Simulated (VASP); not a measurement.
# Eu3Te (Pm-3m) in VASP: notebook

The runs below take Eu3Te through single point, with PBE.

All numbers are computed with VASP 6.6.1; they aren't measurements. Logs are shortened: lines on timing, memory, paths and dates and some standing lists are left out, and cuts for length are marked.

## 1. The cell of the first run

It takes space group Pm-3m (No. 221, cubic). The conventional cell has a = 5.051 Å, b = 5.051 Å, c = 5.051 Å, α = 90.00°, β = 90.00°, γ = 90.00°. Within 4.7 Å of Eu (site symmetry 4/mmm) lie 8 Eu at 3.57 Å and 4 Te at 3.57 Å. Within 4.7 Å of Te (site symmetry m-3m) lie 12 Eu at 3.57 Å.

## 2. Single point, PBE, collinear spin, ferromagnetic start

File INCAR:

```
SYSTEM = Eu3Te
PREC = Accurate
ENCUT = 520
EDIFF = 1E-6
ISMEAR = -1
SIGMA = 0.05
LREAL = .False.
LASPH = .True.
NELM = 150
ALGO = Normal
ISIF = 2
LWAVE = .False.
LCHARG = .False.
ISPIN = 2
MAGMOM = 7 7 7 0
LORBIT = 11
LMAXMIX = 6
GGA = PE
NBANDS = 40
```

File KPOINTS:

```
regular mesh
0
Gamma
  5 5 5
  0 0 0
```

File POSCAR:

```
Eu3Te
1.0
    5.0506078549      0.0000000000      0.0000000000
    0.0000000000      5.0506078549      0.0000000000
    0.0000000000      0.0000000000      5.0506078549
Eu Te
3 1
Direct
    0.5000000000      0.5000000000      0.0000000000
    0.5000000000      0.0000000000      0.5000000000
    0.0000000000      0.5000000000      0.5000000000
    0.0000000000      0.0000000000      0.0000000000
```

Potentials or basis: VASP PAW PBE potentials, release 64 (Eu, Te).

Started as:

```bash
> cat potpaw_PBE.64/Eu/POTCAR potpaw_PBE.64/Te/POTCAR > POTCAR
> mpirun -np 1 vasp_std > vasp.out
```

OUTCAR:

```text
SYSTEM = Eu3Te
   PREC = Accurate
   ENCUT = 520
   EDIFF = 1E-6
   ISMEAR = -1
   LREAL = .False.
   LASPH = .True.
   NELM = 150
   ISIF = 2
   ISPIN = 2
   LORBIT = 11
   GGA = PE

 ion  position               nearest neighbor table
   1  0.500  0.500  0.000-   4 3.57   4 3.57   4 3.57   4 3.57
   2  0.500  0.000  0.500-   4 3.57   4 3.57   4 3.57   4 3.57
   3  0.000  0.500  0.500-   4 3.57   4 3.57   4 3.57   4 3.57
   4  0.000  0.000  0.000-   1 3.57   2 3.57   3 3.57   2 3.57   3 3.57   1 3.57   3 3.57   3 3.57
                             1 3.57   2 3.57   2 3.57   1 3.57

  LATTYP: Found a simple cubic cell.
 ALAT       =     5.0506078549

  Lattice vectors:

 A1 = (   5.0506078549,   0.0000000000,   0.0000000000)
 A2 = (   0.0000000000,   5.0506078549,   0.0000000000)
 A3 = (   0.0000000000,   0.0000000000,   5.0506078549)

Analysis of symmetry for initial positions (statically):
=====================================================================
 Subroutine PRICEL returns:
 Original cell was already a primitive cell.

 Routine SETGRP: Setting up the symmetry group for a
 simple cubic supercell.

 Subroutine GETGRP returns: Found 48 space group operations
 (whereof 48 operations were pure point group operations)
 out of a pool of 48 trial point group operations.

The static configuration has the point symmetry O_h .

Analysis of symmetry for dynamics (positions and initial velocities):
=====================================================================
 Subroutine PRICEL returns:
 Original cell was already a primitive cell.

 Routine SETGRP: Setting up the symmetry group for a
 simple cubic supercell.

 Subroutine GETGRP returns: Found 48 space group operations
 (whereof 48 operations were pure point group operations)
 out of a pool of 48 trial point group operations.

The dynamic configuration has the point symmetry O_h .

Analysis of structural, dynamic, and magnetic symmetry:
=====================================================================
 Subroutine PRICEL returns:
 Original cell was already a primitive cell.

 Routine SETGRP: Setting up the symmetry group for a
 simple cubic supercell.

 Subroutine GETGRP returns: Found 48 space group operations
 (whereof 48 operations were pure point group operations)
 out of a pool of 48 trial point group operations.

The overall configuration has the point symmetry O_h .

 Subroutine INISYM returns: Found 48 space group operations
 (whereof 48 operations are pure point group operations),
[... 113 lines left out ...]
   IVDW    =     0    specifies the selected vdW correction
   LEPSILON=     F    determine dielectric tensor
   LRPA    =     F    only Hartree local field effects (RPA)
 spin polarized calculation
  energy-cutoff  :      520.00
  volume of cell :      128.83
 maximum number of plane-waves:      3485
 NGX is ok and might be reduce to    40
   NGX = 19   NGY = 19   NGZ = 19

 number of electron      57.0000009 magnetization      22.4175801

 Free energy of the ion-electron system (eV)
  ---------------------------------------------------
  ext. energy  EPLUGINS =         0.00000000
  ---------------------------------------------------
  free energy    TOTEN  =       -39.93605735 eV

  energy without entropy =      -39.90746062  energy(sigma->0) =      -39.92175899

 E-fermi :   4.5891     XC(G=0):  -9.7788

 val. band max:        4.5795529471   @ k =   0.4000   0.2000   0.0000
 cond. band min:       4.7480979503   @ k =   0.4000   0.4000   0.0000
 fundamental gap:      0.1685450032
 Fermi energy:         4.5890912300

 spin component 1

 k-point     1 :       0.0000    0.0000    0.0000
  band No.  band energies     occupation
      1     -37.1648      1.00000
      2     -37.0620      1.00000
      3     -37.0620      1.00000
      4     -16.2781      1.00000
      5     -16.2781      1.00000
      6     -16.2781      1.00000
[... 419 lines left out ...]
     39       4.1242      0.99991
     40       4.1242      0.99991
 Fermi energy:         4.5890912300

 spin component 2

 k-point     1 :       0.0000    0.0000    0.0000
  band No.  band energies     occupation
      1     -34.0087      1.00000
      2     -33.8837      1.00000
      3     -33.8837      1.00000
      4     -13.9758      1.00000
      5     -13.9758      1.00000
      6     -13.9758      1.00000
[... 419 lines left out ...]
     39       8.8280      0.00000
     40       8.8779      0.00000

------------------------ aborting loop because EDIFF is reached ----------------------------------------

  FORCE on cell =-STRESS in cart. coord.  units (eV):
  Direction    XX          YY          ZZ          XY          YZ          ZX
  --------------------------------------------------------------------------------------
  -------------------------------------------------------------------------------------
  Total        0.0912681      0.0912681      0.0912681     -0.0000000     -0.0000000      0.0000000
  in kB        1.1350068      1.1350068      1.1350068     -0.0000000     -0.0000000      0.0000000
  external PRESSURE =       1.1350068 kB  Pullay stress =       0.0000000 kB

 VOLUME and BASIS-vectors are now :
 -----------------------------------------------------------------------------
  energy-cutoff  :      520.00
  volume of cell :      128.83
      direct lattice vectors                 reciprocal lattice vectors
     5.050607855  0.000000000  0.000000000     0.197995970  0.000000000  0.000000000
     0.000000000  5.050607855  0.000000000     0.000000000  0.197995970  0.000000000
     0.000000000  0.000000000  5.050607855     0.000000000  0.000000000  0.197995970

 POSITION                                       TOTAL-FORCE (eV/Angst)
 -----------------------------------------------------------------------------------
      2.52530      2.52530      0.00000         0.000000      0.000000      0.000000
      2.52530      0.00000      2.52530         0.000000      0.000000      0.000000
      0.00000      2.52530      2.52530         0.000000      0.000000      0.000000
      0.00000      0.00000      0.00000         0.000000      0.000000      0.000000
 -----------------------------------------------------------------------------------
    total drift:                                0.000000     -0.000000     -0.000000

  FREE ENERGIE OF THE ION-ELECTRON SYSTEM (eV)
  ---------------------------------------------------
  free  energy   TOTEN  =       -39.9360573533 eV

  energy  without entropy=      -39.9074606225  energy(sigma->0) =      -39.92175899

 total charge

# of ion       s       p       d       f       tot
--------------------------------------------------
    1        2.075   5.700   0.429   6.614  14.817
    2        2.075   5.700   0.429   6.614  14.817
    3        2.075   5.700   0.429   6.614  14.817
    4        1.338   1.986   0.038   0.000   3.362
--------------------------------------------------
tot          7.561  19.086   1.326  19.841  47.814

 magnetization (x)

# of ion       s       p       d       f       tot
--------------------------------------------------
    1        0.011  -0.097   0.242   6.603   6.760
    2        0.011  -0.097   0.242   6.603   6.760
    3        0.011  -0.097   0.242   6.603   6.760
    4       -0.005  -0.097   0.021   0.000  -0.081
--------------------------------------------------
tot          0.029  -0.389   0.748  19.810  20.198
```

OSZICAR:

```text
N       E                     dE             d eps       ncg     rms          rms(c)
DAV:   1     0.600018549302E+03    0.60002E+03   -0.18280E+04  2080   0.595E+03
DAV:   2     0.165836879090E+03   -0.43418E+03   -0.36828E+03  2472   0.619E+02
DAV:   3    -0.111308354915E+01   -0.16695E+03   -0.16170E+03  2576   0.339E+02
[... lines left out ...]
DAV:  92    -0.399360520779E+02   -0.10315E-05   -0.10687E-05  1112   0.822E-03    0.522E-02
DAV:  93    -0.399360530767E+02   -0.99878E-06   -0.10154E-05  1136   0.699E-03    0.554E-02
DAV:  94    -0.399360540908E+02   -0.10141E-05   -0.10175E-05  1128   0.564E-03    0.559E-02
DAV:  95    -0.399360552257E+02   -0.11349E-05   -0.11834E-05  1112   0.527E-03    0.602E-02
DAV:  96    -0.399360564278E+02   -0.12021E-05   -0.10851E-05  1112   0.784E-03    0.713E-02
DAV:  97    -0.399360573533E+02   -0.92552E-06   -0.93474E-06  1112   0.722E-03
   1 F= -.39936057E+02 E0= -.39921759E+02  d E =-.285967E-01  mag=    22.4176
```

stdout:

```text
POSCAR found type information on POSCAR EuTe
 POSCAR found :  2 types and       4 ions
 scaLAPACK will be used
 LDA part: xc-table for (Slater+PW92), standard interpolation
 POSCAR, INCAR and KPOINTS ok, starting setup
 FFT: planning ... GRIDC
[... 17 lines left out ...]
|     is unoccupied at all k-points. It is always recommended to include      |
|     a few unoccupied bands to accelerate the convergence of                 |
|     molecular-dynamics runs (even for insulators or semiconductors),        |
|     since the presence of unoccupied bands improves wavefunction            |
|     prediction and helps to suppress 'band-crossings'.                      |
|                                                                             |
 -----------------------------------------------------------------------------
```

It took 24 min on 1 thread of Intel Xeon 8259CL, shared host; peak memory 0.36 GiB.

Results:

* Free energy: -39.9361 eV
* Pressure: 0.1 GPa
* Net moment: 22.42 μB per cell
* Site moments: Eu +6.76; Te -0.08 μB
* Valence electrons inside the program's atomic spheres: Eu 14.82; Te 3.36

Levels at points of the mesh, in eV from the Fermi level:
Spin up:
| k point | band 36 | band 37 | band 38 | band 39 | band 40 |
| --- | --- | --- | --- | --- | --- |
| (0.00, 0.00, 0.00) | -0.52 | -0.52 | -0.52 | -0.52 | -0.52 |
Spin down:
```tsv
k point	band 13	band 14	band 15	band 16	band 17	band 18	band 19	band 20	band 21	band 22
(0.00, 0.00, 0.00)	-12.09	-2.97	-2.97	-2.97	-2.41	-0.69	-0.69	0.33	0.33	0.33
```

Caveat: the highest band isn't always empty, so the run may have too few bands; spin-orbit coupling is left out, which moves the levels of the heavy elements; semilocal functionals describe open f shells poorly, which spoils levels, moments and volumes. The state reached can hang on the start; a lower one may exist.

## 3. Single point, PBE, collinear spin, ferromagnetic start

This run uses another cell than the first one, of 34.95 Å³/atom.

File INCAR:

```
ALGO = Normal ; EDIFF = 1E-6
ENCUT = 520 ; GGA = PE
ISIF = 2 ; ISMEAR = -1
ISPIN = 2 ; LASPH = True
LCHARG = False ; LMAXMIX = 6
LORBIT = 11 ; LREAL = False
LWAVE = False ; MAGMOM = 7 7 7 0
NBANDS = 40 ; NELM = 150
PREC = Accurate ; SIGMA = 0.05
```

File KPOINTS:

```
k-points
0
Gamma
  5 5 5
```

File POSCAR:

```
Eu3Te
1.0
    5.1900047567      0.0000000000      0.0000000000
    0.0000000000      5.1900047567      0.0000000000
    0.0000000000      0.0000000000      5.1900047567
Eu Te
3 1
Direct
    0.5000000000      0.5000000000      0.0000000000
    0.5000000000      0.0000000000      0.5000000000
    0.0000000000      0.5000000000      0.5000000000
    0.0000000000      0.0000000000      0.0000000000
```

Potentials or basis: VASP PAW PBE potentials, release 64 (Eu, Te).

Started as:

```bash
> cat potpaw_PBE.64/Eu/POTCAR potpaw_PBE.64/Te/POTCAR > POTCAR
> mpirun -np 1 vasp_std > vasp.out
```

OUTCAR:

```text
EDIFF = 1E-6
   ENCUT = 520
   GGA = PE
   ISIF = 2
   ISMEAR = -1
   ISPIN = 2
   LASPH = True
   LORBIT = 11
   LREAL = False
   NELM = 150
   PREC = Accurate

 ion  position               nearest neighbor table
   1  0.500  0.500  0.000-
   2  0.500  0.000  0.500-
   3  0.000  0.500  0.500-
   4  0.000  0.000  0.000-

  LATTYP: Found a simple cubic cell.
 ALAT       =     5.1900047567

  Lattice vectors:

 A1 = (   5.1900047567,   0.0000000000,   0.0000000000)
[... 1067 lines left out ...]
     5.190004757  0.000000000  0.000000000     0.192678051  0.000000000  0.000000000
     0.000000000  5.190004757  0.000000000     0.000000000  0.192678051  0.000000000
     0.000000000  0.000000000  5.190004757     0.000000000  0.000000000  0.192678051

 POSITION                                       TOTAL-FORCE (eV/Angst)
 -----------------------------------------------------------------------------------
      2.59500      2.59500      0.00000         0.000000      0.000000      0.000000
      2.59500      0.00000      2.59500         0.000000      0.000000      0.000000
      0.00000      2.59500      2.59500         0.000000      0.000000      0.000000
      0.00000      0.00000      0.00000         0.000000      0.000000      0.000000
 -----------------------------------------------------------------------------------
    total drift:                                0.000000     -0.000000     -0.000000

  FREE ENERGIE OF THE ION-ELECTRON SYSTEM (eV)
  ---------------------------------------------------
  free  energy   TOTEN  =       -39.8922713153 eV

  energy  without entropy=      -39.8707383810  energy(sigma->0) =      -39.88150485

 total charge

# of ion       s       p       d       f       tot
--------------------------------------------------
    1        2.074   5.706   0.375   6.637  14.792
    2        2.074   5.706   0.375   6.637  14.792
    3        2.074   5.706   0.375   6.637  14.792
    4        1.347   1.963   0.030   0.000   3.340
--------------------------------------------------
tot          7.568  19.079   1.156  19.912  47.715

 magnetization (x)

# of ion       s       p       d       f       tot
--------------------------------------------------
    1        0.013  -0.099   0.225   6.630   6.768
    2        0.013  -0.099   0.225   6.630   6.768
    3        0.013  -0.099   0.225   6.630   6.768
    4        0.001  -0.094   0.018   0.000  -0.075
--------------------------------------------------
tot          0.040  -0.392   0.693  19.889  20.230
```

OSZICAR:

```text
N       E                     dE             d eps       ncg     rms          rms(c)
DAV:   1     0.587057905400E+03    0.58706E+03   -0.18706E+04  2064   0.593E+03
DAV:   2     0.169350371549E+03   -0.41771E+03   -0.35519E+03  2472   0.593E+02
DAV:   3    -0.910575028220E+00   -0.17026E+03   -0.16485E+03  2552   0.336E+02
[... lines left out ...]
DAV:  79    -0.398922658425E+02   -0.13688E-05   -0.13943E-05  1136   0.835E-03    0.105E-02
DAV:  80    -0.398922671131E+02   -0.12706E-05   -0.12753E-05  1136   0.621E-03    0.111E-02
DAV:  81    -0.398922682932E+02   -0.11801E-05   -0.11873E-05  1136   0.940E-03    0.105E-02
DAV:  82    -0.398922693872E+02   -0.10940E-05   -0.10887E-05  1136   0.661E-03    0.108E-02
DAV:  83    -0.398922703844E+02   -0.99717E-06   -0.10043E-05  1136   0.714E-03    0.107E-02
DAV:  84    -0.398922713153E+02   -0.93095E-06   -0.93638E-06  1160   0.591E-03
   1 F= -.39892271E+02 E0= -.39881505E+02  d E =-.215329E-01  mag=    22.5565
```

Wall time 24 min (1 thread of Intel Xeon 8259CL, shared host); peak memory 0.35 GiB.

Results:

```
Free energy                                           : -39.8923 eV
Pressure                                              : -1.4 GPa
Net moment                                            : 22.56 μB per cell
Site moments                                          : Eu +6.77; Te -0.07 μB
Valence electrons inside the program's atomic spheres : Eu 14.79; Te 3.34
```

Caveat: the highest band isn't always empty, so the run may have too few bands; spin-orbit coupling is left out, which moves the levels of the heavy elements; semilocal functionals describe open f shells poorly, which spoils levels, moments and volumes. The state reached can hang on the start; a lower one may exist.

Refining the calculation:

There is a warning in the output of the VASP runs behind these results:

```
Your highest band is occupied at some k-points! Unless you are
performing a calculation for an insulator or semiconductor, without
unoccupied bands, you have included TOO FEW BANDS!! Please increase
the parameter NBANDS in file INCAR to ensure that the highest band
is unoccupied at all k-points. It is always recommended to include
a few unoccupied bands to accelerate the convergence of
molecular-dynamics runs (even for insulators or semiconductors),
since the presence of unoccupied bands improves wavefunction
prediction and helps to suppress 'band-crossings'.
```

With so few bands the highest one wasn't always empty. A run without an empty band can't tell whether further states should be occupied, and if they should, its results are off.

Each run in the table below was done again with the change shown and all else as before. The warning no longer appears.

| run | change | quantity | first run | second run |
| --- | --- | --- | --- | --- |
| Eu3Te, PBE, 5×5×5 mesh, input cell of 34.95 Å³ per atom | NBANDS 40 → 56 | energy per atom, σ → 0 (eV) | -9.9704 | -9.9837 |
| Eu3Te, PBE, 5×5×5 mesh, input cell of 32.21 Å³ per atom | NBANDS 40 → 56 | energy per atom, σ → 0 (eV) | -9.9804 | -9.9931 |

As far as this setting goes, the second runs' values are the better ones. The other settings and the input cells are as before, and weren't tested. What the text above works out from the first values needs another look.

All runs used VASP 6.6.1, the later ones in a build with local bug fixes that don't change this comparison. The second runs took 204 s to 7.8 min each on one core of an Intel Xeon, on a shared host.
